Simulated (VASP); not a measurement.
# GaW2 (Fm-3m) in VASP: further runs

The runs below take GaW2 through single point, relaxation of cell and atoms, with PBE.

Everything below comes from runs of VASP 6.6.1. Logs are shortened: lines on timing, memory, paths and dates and some standing lists are left out, and cuts for length are marked.

### 1 The cell of the first run

Symmetry: Fm-3m, No. 225, cubic system. Conventional cell: a = 5.949 Å, b = 5.949 Å, c = 5.949 Å, α = 90.00°, β = 90.00°, γ = 90.00°. Ga (site symmetry m-3m) has 8 W at 2.58 Å within 3.4 Å. Within 3.4 Å of W (site symmetry -43m) lie 4 Ga at 2.58 Å and 6 W at 2.97 Å.

### 2 Single point, PBE

Contents of INCAR:

```
SYSTEM = GaW2
  ALGO = Normal
  EDIFF = 1E-7
  ENCUT = 520
  GGA = PE
  ISIF = 2
  ISMEAR = 0
  LASPH = .TRUE.
  LCHARG = .FALSE.
  LREAL = .FALSE.
  LWAVE = .FALSE.
  NBANDS = 28
  NELM = 80
  PREC = Accurate
  SIGMA = 0.1
```

Contents of KPOINTS:

```
k-points
0
G
  6 6 6
  0 0 0
```

Contents of POSCAR:

```
GaW2
1.0
    0.0000000000      2.9746410951      2.9746410951
    2.9746410951      0.0000000000      2.9746410951
    2.9746410951      2.9746410951      0.0000000000
Ga W
1 2
Direct
    0.0000000000      0.0000000000      0.0000000000
    0.2500000000      0.2500000000      0.2500000000
    0.7500000000      0.7500000000      0.7500000000
```

Potentials or basis: VASP PAW PBE potentials, release 64 (Ga_d, W_sv).

The run is started by

```console
cat potpaw_PBE.64/Ga_d/POTCAR potpaw_PBE.64/W_sv/POTCAR > POTCAR
mpirun -np 1 vasp_std > vasp.out
```

OUTCAR:

```text
SYSTEM = GaW2
   EDIFF = 1E-7
   ENCUT = 520
   GGA = PE
   ISIF = 2
   ISMEAR = 0
   LASPH = .TRUE.
   LREAL = .FALSE.
   NELM = 80
   PREC = Accurate

 ion  position               nearest neighbor table
   1  0.000  0.000  0.000-   3 2.58   3 2.58   3 2.58   2 2.58   3 2.58   2 2.58   2 2.58   2 2.58

   2  0.250  0.250  0.250-   1 2.58   1 2.58   1 2.58   1 2.58   3 2.97   3 2.97   3 2.97   3 2.97
                             3 2.97   3 2.97
   3  0.750  0.750  0.750-   1 2.58   1 2.58   1 2.58   1 2.58   2 2.97   2 2.97   2 2.97   2 2.97
                             2 2.97   2 2.97

  LATTYP: Found a face centered cubic cell.
 ALAT       =     5.9492821902

  Lattice vectors:

 A1 = (   0.0000000000,   2.9746410951,   2.9746410951)
 A2 = (   2.9746410951,   0.0000000000,   2.9746410951)
 A3 = (   2.9746410951,   2.9746410951,   0.0000000000)

Analysis of symmetry for initial positions (statically):
=====================================================================
 Subroutine PRICEL returns:
 Original cell was already a primitive cell.

 Routine SETGRP: Setting up the symmetry group for a
 face centered cubic supercell.

 Subroutine GETGRP returns: Found 48 space group operations
 (whereof 48 operations were pure point group operations)
 out of a pool of 48 trial point group operations.

The static configuration has the point symmetry O_h .

Analysis of symmetry for dynamics (positions and initial velocities):
=====================================================================
 Subroutine PRICEL returns:
 Original cell was already a primitive cell.

 Routine SETGRP: Setting up the symmetry group for a
 face centered cubic supercell.

 Subroutine GETGRP returns: Found 48 space group operations
 (whereof 48 operations were pure point group operations)
 out of a pool of 48 trial point group operations.

The dynamic configuration has the point symmetry O_h .

 Subroutine INISYM returns: Found 48 space group operations
 (whereof 48 operations are pure point group operations),
 and found     1 'primitive' translations

----------------------------------------------------------------------------------------

                                     Primitive cell

  volume of cell :      52.6422

  direct lattice vectors                    reciprocal lattice vectors
     0.000000000  2.974641095  2.974641095    -0.168087505  0.168087505  0.168087505
[... 77 lines left out ...]
   ENCUT  =  520.0 eV  38.22 Ry    6.18 a.u.   7.82  7.82  7.82*2*pi/ulx,y,z
   NELM   =     80;   NELMIN=  2; NELMDL= -5     # of ELM steps
   EDIFF  = 0.1E-06   stopping-criterion for ELM
   LREAL  =      F    real-space projection
   EDIFFG = 0.1E-05   stopping-criterion for IOM
   NSW    =      0    number of steps for IOM
   IBRION =     -1    ionic relax: 0-MD 1-quasi-New 2-CG
   NFREE  =      0    steps in history (QN), initial steepest desc. (CG)
   ISIF   =      2    stress and relaxation
   ISYM   =      2    0-nonsym 1-usesym 2-fastsym
   POTIM  = 0.5000    time-step for ionic-motion
   TEBEG  =    0.0;   TEEND  =   0.0 temperature during run
   PSTRESS=    0.0 pullay stress
   NELECT =      41.0000    total number of electrons
   NUPDOWN=      -1.0000    fix difference up-down
   EMIN   =  10.00;   EMAX   =-10.00  energy-range for DOS
   EFERMI =   0.00;   METHOD = LEGACY
   ISMEAR =     0;   SIGMA  =   0.10  broadening in eV -4-tet -1-fermi 0-gaus
   EFERMI_NEDOS =   21; number of points for ismear=-14 and -15
   IALGO  =     38    algorithm
   IMIX   =      4    mixing-type and parameters
     AMIX     =   0.40;   BMIX     =  1.00
     AMIX_MAG =   1.60;   BMIX_MAG =  1.00
  volume/ion in A,a.u.               =      17.55       118.42
  Fermi-wavevector in a.u.,A,eV,Ry     =   1.506231  2.846364 30.867965  2.268731
  Thomas-Fermi vector in A             =   2.616976
   LORBIT       =      0    0 simple, 1 ext, 2 COOP (PROOUT), +10 PAW based schemes
   GGA     = PE    functional components
   LHFCALC =     F    Hartree Fock is set to
   AEXX    =    0.0000 exact exchange contribution
   IVDW    =     0    specifies the selected vdW correction
   LEPSILON=     F    determine dielectric tensor
   LRPA    =     F    only Hartree local field effects (RPA)
 non-spin polarized calculation
 Gauss-broadening in eV      SIGMA  =   0.10
  energy-cutoff  :      520.00
  volume of cell :       52.64
 maximum number of plane-waves:      1435
   NGX = 15   NGY = 15   NGZ = 15

 number of electron      41.0000016 magnetization

 Free energy of the ion-electron system (eV)
  ---------------------------------------------------
  ext. energy  EPLUGINS =         0.00000000
  ---------------------------------------------------
  free energy    TOTEN  =       -25.71471159 eV

  energy without entropy =      -25.70318470  energy(sigma->0) =      -25.70894814

 E-fermi :   8.6053     XC(G=0): -12.3823

 val. band max:        8.5845111201   @ k =   0.5000   0.3333   0.0000
 cond. band min:       8.7179207840   @ k =   0.3333   0.0000   0.0000
 fundamental gap:      0.1334096640
 Fermi energy:         8.6053178330

 k-point     1 :       0.0000    0.0000    0.0000
  band No.  band energies     occupation
      1     -65.7324      2.00000
      2     -65.6716      2.00000
      3     -30.0556      2.00000
      4     -30.0556      2.00000
      5     -30.0556      2.00000
      6     -29.7363      2.00000
[... 485 lines left out ...]
     27      13.2068      0.00000
     28      16.8607      0.00000

------------------------ aborting loop because EDIFF is reached ----------------------------------------

  FORCE on cell =-STRESS in cart. coord.  units (eV):
  Direction    XX          YY          ZZ          XY          YZ          ZX
  --------------------------------------------------------------------------------------
  -------------------------------------------------------------------------------------
  Total        0.1683290      0.1683290      0.1683290      0.0000000      0.0000000      0.0000000
  in kB        5.1231355      5.1231355      5.1231355      0.0000000      0.0000000      0.0000000
  external PRESSURE =       5.1231355 kB  Pullay stress =       0.0000000 kB

 VOLUME and BASIS-vectors are now :
 -----------------------------------------------------------------------------
  energy-cutoff  :      520.00
  volume of cell :       52.64
      direct lattice vectors                 reciprocal lattice vectors
     0.000000000  2.974641095  2.974641095    -0.168087505  0.168087505  0.168087505
     2.974641095  0.000000000  2.974641095     0.168087505 -0.168087505  0.168087505
     2.974641095  2.974641095  0.000000000     0.168087505  0.168087505 -0.168087505

 POSITION                                       TOTAL-FORCE (eV/Angst)
 -----------------------------------------------------------------------------------
      0.00000      0.00000      0.00000        -0.000000     -0.000000     -0.000000
      1.48732      1.48732      1.48732        -0.000000     -0.000000     -0.000000
      4.46196      4.46196      4.46196         0.000000      0.000000      0.000000
 -----------------------------------------------------------------------------------
    total drift:                                0.000000     -0.000000      0.000000

  FREE ENERGIE OF THE ION-ELECTRON SYSTEM (eV)
  ---------------------------------------------------
  free  energy   TOTEN  =       -25.7147115915 eV

  energy  without entropy=      -25.7031846959  energy(sigma->0) =      -25.70894814
```

stdout:

```text
POSCAR found type information on POSCAR GaW
 POSCAR found :  2 types and       3 ions
 scaLAPACK will be used
 LDA part: xc-table for (Slater+PW92), standard interpolation
 POSCAR, INCAR and KPOINTS ok, starting setup
 FFT: planning ... GRIDC
 FFT: planning ... GRID_SOFT
 FFT: planning ... GRID
 WAVECAR not read
 entering main loop
```

Run time: 9.4 s. Hardware: 1 thread of Intel Xeon 6975P-C (Granite Rapids), shared host; peak memory 0.18 GiB.

Results:

```
Free energy            : -25.7147 eV
Pressure               : 0.5 GPa
Band gap on the k mesh : zero (an odd number of electrons rules out a gap without spin polarisation)
```

Levels at points of the mesh, in eV from the Fermi level:
```csv
k point,band 16,band 17,band 18,band 19,band 20,band 21,band 22,band 23,band 24,band 25
"(0.00, 0.00, 0.00)",-4.40,-4.40,-3.30,-3.30,2.31,2.31,2.31,3.20,4.30,4.30
"(0.50, 0.00, 0.00)",-3.07,-3.07,-1.39,-1.39,-0.54,-0.28,-0.28,-0.10,-0.05,-0.05
"(0.50, 0.50, 0.00)",-2.86,-2.73,-2.70,-1.54,-1.54,0.47,0.47,0.95,0.95,2.49
```

Caveat: spin-orbit coupling is left out, which moves the levels of the heavy elements.

### 3 Relaxation of cell and atoms, PBE

This run uses another cell than the first one, of 16.19 Å³/atom.

Contents of INCAR:

```
SYSTEM = GaW2
PREC     = Accurate       ! precision mode
ENCUT    = 600            ! plane-wave cutoff, eV
EDIFF    = 1E-7           ! SCF threshold, eV
ISMEAR   = 0              ! smearing method
SIGMA    = 0.1            ! smearing width, eV
LREAL    = .False.        ! projectors in reciprocal space
LASPH    = .True.         ! aspherical terms in the spheres
NELM     = 100            ! most SCF steps
ALGO     = Normal         ! electronic algorithm
ISIF     = 3              ! what is computed and relaxed
LWAVE    = .False.        ! write WAVECAR
LCHARG   = .False.        ! write CHGCAR
GGA      = PE             ! functional
IBRION   = 2              ! ionic algorithm
NSW      = 90             ! ionic steps
EDIFFG   = -0.04          ! ionic threshold
```

Contents of KPOINTS:

```
regular mesh
0
Gamma
  6 6 6
  0 0 0
```

Contents of POSCAR:

```
GaW2
1.0
    0.0000000000      2.8956216200      2.8956216200
    2.8956216200      0.0000000000      2.8956216200
    2.8956216200      2.8956216200      0.0000000000
Ga W
1 2
Direct
    0.0000000000      0.0000000000      0.0000000000
    0.2500000000      0.2500000000      0.2500000000
    0.7500000000      0.7500000000      0.7500000000
```

Potentials or basis: VASP PAW PBE potentials, release 64 (Ga_d, W_sv).

The run is started by

```console
cat potpaw_PBE.64/Ga_d/POTCAR potpaw_PBE.64/W_sv/POTCAR > POTCAR
mpirun -np 1 vasp_std > vasp.out
```

Wall time 57 s (1 thread of Intel Xeon 6975P-C (Granite Rapids), shared host); peak memory 0.21 GiB.

It converged, with:

* Free energy: -25.7113 eV
* Relaxed volume: 17.60 Å³/atom
* Relaxed cell: a = 4.211 Å, b = 4.211 Å, c = 4.211 Å, α = 60.00°, β = 60.00°, γ = 60.00°
* Space group after relaxing (to 0.1 Å): Fm-3m (No. 225)
* Energy gained by relaxing: 77.8 meV/atom
* Ionic steps: 4
* Pressure after relaxing: -0.1 GPa

Step by step:
```tsv
step	energy change (eV)	largest force (eV/Å)	pressure (GPa)	volume (Å³)
1	0.0000	0.0000	19.08	48.56
2	0.6765	0.0000	-23.28	63.40
3	-0.2325	0.0000	-1.02	53.07
4	-0.2334	0.0000	-0.09	52.81
```

Final structure:
```yaml
crystal:
  lattice:
    - [0.00000, 2.97788, 2.97788]
    - [2.97788, 0.00000, 2.97788]
    - [2.97788, 2.97788, 0.00000]
  atoms:
    - { symbol: Ga, position: [0.00000, 0.00000, 0.00000] }
    - { symbol: W, position: [0.25000, 0.25000, 0.25000] }
    - { symbol: W, position: [0.75000, 0.75000, 0.75000] }
```

Levels at points of the mesh, in eV from the Fermi level:
```csv
k point,band 16,band 17,band 18,band 19,band 20,band 21,band 22,band 23,band 24
"(0.00, 0.00, 0.00)",-4.40,-4.40,-3.30,-3.30,2.29,2.29,2.29,3.18,4.27
"(0.50, 0.00, 0.00)",-3.07,-3.07,-1.39,-1.39,-0.55,-0.29,-0.29,-0.12,-0.06
"(0.50, 0.50, 0.00)",-2.87,-2.73,-2.71,-1.55,-1.55,0.46,0.46,0.94,0.94
```

Caveat: the highest band isn't always empty, so the run may have too few bands; spin-orbit coupling is left out, which moves the levels of the heavy elements.

### 4 Single point, PBE

Contents of INCAR:

```
SYSTEM = GaW2
  PREC = Accurate
  ENCUT = 520
  EDIFF = 1E-6
  ISMEAR = 0
  SIGMA = 0.1
  LREAL = .False.
  LASPH = .True.
  NELM = 100
  ALGO = Fast
  ISIF = 2
  LWAVE = .False.
  LCHARG = .True.
  GGA = PE
  LELF = .True.
  LVHAR = .True.
  NBANDS = 28
```

Contents of KPOINTS:

```
Automatic mesh
0
Gamma
  14 14 14
  0 0 0
```

Contents of POSCAR:

```
GaW2
1.0
    0.0000000000      2.9754405652      2.9754405652
    2.9754405652      0.0000000000      2.9754405652
    2.9754405652      2.9754405652      0.0000000000
Ga W
1 2
Direct
    0.0000000000      0.0000000000      0.0000000000
    0.2500000000      0.2500000000      0.2500000000
    0.7500000000      0.7500000000      0.7500000000
```

Potentials or basis: VASP PAW PBE potentials, release 64 (Ga_d, W_sv).

The run is started by

```console
cat potpaw_PBE.64/Ga_d/POTCAR potpaw_PBE.64/W_sv/POTCAR > POTCAR
mpirun -np 1 vasp_std > vasp.out
```

OUTCAR:

```text
SYSTEM = GaW2
   PREC = Accurate
   ENCUT = 520
   EDIFF = 1E-6
   ISMEAR = 0
   LREAL = .False.
   LASPH = .True.
   NELM = 100
   ISIF = 2
   GGA = PE

 ion  position               nearest neighbor table
   1  0.000  0.000  0.000-   2 2.58   3 2.58   3 2.58   3 2.58   3 2.58   2 2.58   2 2.58   2 2.58

   2  0.250  0.250  0.250-   1 2.58   1 2.58   1 2.58   1 2.58   3 2.98   3 2.98   3 2.98   3 2.98
                             3 2.98   3 2.98
   3  0.750  0.750  0.750-   1 2.58   1 2.58   1 2.58   1 2.58   2 2.98   2 2.98   2 2.98   2 2.98
                             2 2.98   2 2.98

  LATTYP: Found a face centered cubic cell.
 ALAT       =     5.9508811304

  Lattice vectors:

 A1 = (   0.0000000000,   2.9754405652,   2.9754405652)
 A2 = (   2.9754405652,   0.0000000000,   2.9754405652)
 A3 = (   2.9754405652,   2.9754405652,   0.0000000000)

Analysis of symmetry for initial positions (statically):
=====================================================================
 Subroutine PRICEL returns:
 Original cell was already a primitive cell.

 Routine SETGRP: Setting up the symmetry group for a
 face centered cubic supercell.

[... 168 lines left out ...]

 E-fermi :   8.5954     XC(G=0): -12.3784

 val. band max:        8.5694047261   @ k =   0.4286   0.0714   0.0000
 cond. band min:       8.5973981261   @ k =   0.3571   0.0714   0.0000
 fundamental gap:      0.0279934001
 Fermi energy:         8.5953800585

 k-point     1 :       0.0000    0.0000    0.0000
  band No.  band energies     occupation
      1     -65.7440      2.00000
      2     -65.6835      2.00000
      3     -30.0675      2.00000
      4     -30.0675      2.00000
      5     -30.0675      2.00000
      6     -29.7489      2.00000
[... 733 lines left out ...]
     27      14.5918      0.00000
     28      14.6498      0.00000

 [... further k-points ...]

------------------------ aborting loop because EDIFF is reached ----------------------------------------

  FORCE on cell =-STRESS in cart. coord.  units (eV):
  Direction    XX          YY          ZZ          XY          YZ          ZX
  --------------------------------------------------------------------------------------
  -------------------------------------------------------------------------------------
  Total        0.1241480      0.1241480      0.1241480     -0.0000000      0.0000000      0.0000000
  in kB        3.7754297      3.7754297      3.7754297     -0.0000000      0.0000000      0.0000000
  external PRESSURE =       3.7754297 kB  Pullay stress =       0.0000000 kB

 VOLUME and BASIS-vectors are now :
 -----------------------------------------------------------------------------
  energy-cutoff  :      520.00
  volume of cell :       52.68
      direct lattice vectors                 reciprocal lattice vectors
     0.000000000  2.975440565  2.975440565    -0.168042342  0.168042342  0.168042342
     2.975440565  0.000000000  2.975440565     0.168042342 -0.168042342  0.168042342
     2.975440565  2.975440565  0.000000000     0.168042342  0.168042342 -0.168042342

 POSITION                                       TOTAL-FORCE (eV/Angst)
 -----------------------------------------------------------------------------------
      0.00000      0.00000      0.00000         0.000000      0.000000      0.000000
      1.48772      1.48772      1.48772         0.000000      0.000000     -0.000000
      4.46316      4.46316      4.46316        -0.000000     -0.000000      0.000000
 -----------------------------------------------------------------------------------
    total drift:                                0.000000     -0.000000      0.000000

  FREE ENERGIE OF THE ION-ELECTRON SYSTEM (eV)
  ---------------------------------------------------
  free  energy   TOTEN  =       -25.6729649209 eV

  energy  without entropy=      -25.6580913016  energy(sigma->0) =      -25.66552811
```

OSZICAR:

```text
N       E                     dE             d eps       ncg     rms          rms(c)
DAV:   1     0.416558962375E+03    0.41656E+03   -0.23375E+04  6440   0.218E+03
DAV:   2     0.273917485497E+01   -0.41382E+03   -0.40466E+03  6136   0.558E+02
DAV:   3    -0.263932785852E+02   -0.29132E+02   -0.28112E+02  6776   0.132E+02
DAV:   4    -0.272184310288E+02   -0.82515E+00   -0.81492E+00  7236   0.219E+01
DAV:   5    -0.272327344124E+02   -0.14303E-01   -0.14281E-01  6756   0.279E+00    0.227E+01
RMM:   6    -0.258138943024E+02    0.14188E+01   -0.25243E+00  7299   0.902E+00    0.825E+00
RMM:   7    -0.256895355638E+02    0.12436E+00   -0.15316E+00  7990   0.739E+00    0.115E+00
RMM:   8    -0.256746595918E+02    0.14876E-01   -0.11840E-01  7613   0.236E+00    0.852E-01
RMM:   9    -0.256728607141E+02    0.17989E-02   -0.14332E-02  9201   0.864E-01    0.174E-01
RMM:  10    -0.256730782655E+02   -0.21755E-03   -0.66771E-03  8218   0.546E-01    0.189E-01
RMM:  11    -0.256729899521E+02    0.88313E-04   -0.88183E-04  9366   0.238E-01    0.914E-02
RMM:  12    -0.256729637744E+02    0.26178E-04   -0.26567E-04  8409   0.114E-01    0.257E-02
RMM:  13    -0.256729647054E+02   -0.93099E-06   -0.45468E-05  8506   0.556E-02    0.958E-03
RMM:  14    -0.256729660870E+02   -0.13816E-05   -0.95689E-06  7158   0.249E-02    0.139E-02
RMM:  15    -0.256729647240E+02    0.13630E-05   -0.48702E-06  6717   0.173E-02    0.178E-03
RMM:  16    -0.256729649209E+02   -0.19685E-06   -0.84177E-07  4974   0.881E-03
   1 F= -.25672965E+02 E0= -.25665528E+02  d E =-.148736E-01
```

It took 62 s on 1 thread of Intel Xeon 6975P-C (Granite Rapids), shared host; peak memory 0.27 GiB.

Results:

* Free energy: -25.6730 eV
* Pressure: 0.4 GPa
* Band gap on the k mesh: zero (an odd number of electrons rules out a gap without spin polarisation)

Levels at points of the mesh, in eV from the Fermi level:
| k point | band 18 | band 19 | band 20 | band 21 | band 22 | band 23 |
| --- | --- | --- | --- | --- | --- | --- |
| (0.00, 0.00, 0.00) | -3.31 | -3.31 | 2.31 | 2.31 | 2.31 | 3.20 |
| (0.50, 0.00, 0.00) | -1.39 | -1.39 | -0.54 | -0.28 | -0.28 | -0.10 |
| (0.50, 0.50, 0.00) | -2.70 | -1.54 | -1.54 | 0.47 | 0.47 | 0.95 |

Caveat: spin-orbit coupling is left out, which moves the levels of the heavy elements.

[end of part 1 of 2]

The gap in the log of VASP goes by the Fermi energy; the results here count the filled bands.

Checking the settings:

The output of one of the VASP runs behind these results (GaW2, PBE, 6×6×6 mesh) holds a warning:

```
Your highest band is occupied at some k-points! Unless you are
performing a calculation for an insulator or semiconductor, without
unoccupied bands, you have included TOO FEW BANDS!! Please increase
the parameter NBANDS in file INCAR to ensure that the highest band
is unoccupied at all k-points. It is always recommended to include
a few unoccupied bands to accelerate the convergence of
molecular-dynamics runs (even for insulators or semiconductors),
since the presence of unoccupied bands improves wavefunction
prediction and helps to suppress 'band-crossings'.
```

With 24 bands the highest one wasn't always empty. A run without an empty band can't tell whether further states should be occupied, and if they should, its results are off.

So the calculation was run again with this line in the INCAR, and nothing else changed:

```
NBANDS = 34
```

The warning no longer appears.

|  | first run | second run |
| --- | --- | --- |
| energy per atom, σ → 0 (eV) | -8.5685 | -8.5693 |
| relaxed volume per atom (Å³) | 17.60 | 17.60 |
| relaxed length of the first cell vector (Å) | 4.211 | 4.211 |

Here the values hardly move, which could only be known by checking.

Both runs used VASP 6.6.1, the later one in a build with local bug fixes. The second took 72 s on one core of an Intel Xeon 6975P-C, on a shared host.
